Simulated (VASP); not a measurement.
Runs of VASP 6.6.1 on MnPtS3. It takes space group Pm-3m (No. 221, cubic). Conventional cell: a = 4.717 Å, b = 4.717 Å, c = 4.717 Å, α = 90.00°, β = 90.00°, γ = 90.00°. Around Mn (site symmetry m-3m) lie 12 S at 3.34 Å. Pt (site symmetry m-3m) has 6 S at 2.36 Å as nearest neighbours. S (site symmetry 4/mmm) has 2 Pt at 2.36 Å as nearest neighbours. The cell was built by a generator and needn't be a form met in nature.

| task | level | potentials or basis | U | cell | cutoff (eV) | smearing | gap on the mesh (eV) | pressure (GPa) | moment (μB) | relaxed volume (Å³/atom) |
| --- | --- | --- | --- | --- | --- | --- | --- | --- | --- | --- |
| relaxation of cell and atoms | PBE | VASP PAW PBE potentials, release 64 (Mn_pv, Pt, S) | - | relaxed | 600 | gaussian 0.05 eV | - | 0.0 | 4.31 | 20.94 |
| density of states | PBEsol+U | VASP PAW PBE potentials, release 64 (Mn_pv, Pt, S) | Mn d U = 2 eV, Pt d U = 3.5 eV | as given | 520 | gaussian 0.1 eV | none | -4.9 | 4.75 | - |
| relaxation of cell and atoms | PBEsol | VASP PAW PBE potentials, release 64 (Mn_pv, Pt, S) | - | relaxed | 600 | gaussian 0.05 eV | - | 0.0 | 4.34 | 20.10 |
| single point | LDA+U | VASP PAW LDA potentials, release 64 (Mn_pv, Pt, S) | Mn d U = 8 eV, Pt d U = 5 eV | as given | 520 | gaussian 0.05 eV | none | -7.0 | (a) | - |
| single point | PBE | VASP PAW PBE potentials, release 64 (Mn_pv, Pt, S) | - | as given | 520 | fermi-dirac 0.05 eV | none | (b) | 4.31 | - |

Alike in all rows: spin collinear, ferromagnetic start; k mesh 6 × 6 × 6.

Task: Estimate the missing entries.

Result: (a) 5.00; (b) -0.2.

Caveats: a cell with one magnetic atom can't hold antiferromagnetic order, which such compounds often take; the bands computed are all filled at some k points, so no gap is given (some runs); the PAW data sets were made with another functional, which shifts forces and pressure a little (some runs); semilocal functionals often make such compounds metallic where correlation or magnetic order opens a gap, which also shifts bond lengths (some runs).

A k mesh can miss the band edges, and the runs leave out spin-orbit coupling on Pt.

A gap of «none» marks a metal or a gap under the smearing width.

Timing: 5 timed runs behind this (inputs of 5 atoms) took 54 s to 3.2 min of wall time each (median 84 s), on one MPI rank of Intel Xeon 6975P-C (Granite Rapids). Of these: LDA+U single point, 54 s; PBE single point, 67 s; PBE cell relaxation, 2.4 min; PBEsol cell relaxation, 3.2 min. Launch command of the longest: `mpirun -np 1 vasp_std > vasp.out`. This isn't a like-for-like benchmark. The hosts were shared, so the times are rough.

Refining the calculation:

The output of one of the VASP runs behind these results (MnPtS3, PBEsol, 6×6×6 mesh) holds a warning:

```
Your highest band is occupied at some k-points! Unless you are
performing a calculation for an insulator or semiconductor, without
unoccupied bands, you have included TOO FEW BANDS!! Please increase
the parameter NBANDS in file INCAR to ensure that the highest band
is unoccupied at all k-points. It is always recommended to include
a few unoccupied bands to accelerate the convergence of
molecular-dynamics runs (even for insulators or semiconductors),
since the presence of unoccupied bands improves wavefunction
prediction and helps to suppress 'band-crossings'.
```

With 26 bands the highest one wasn't always empty. A run without an empty band can't tell whether further states should be occupied, and if they should, its results are off.

The run was repeated with this line in the INCAR, all else as before:

```
NBANDS = 37
```

The warning no longer appears.

|  | first run | second run |
| --- | --- | --- |
| relaxed volume per atom (Å³) | 20.10 | 20.10 |
| size of the cell's net moment (μB) | 4.34 | 4.34 |

Here the values hardly move, which could only be known by checking.

Both runs used VASP 6.6.1, the later one in a build with local bug fixes. The second took 7.4 min on one core of an Intel Xeon Platinum 8375C, on a shared host.
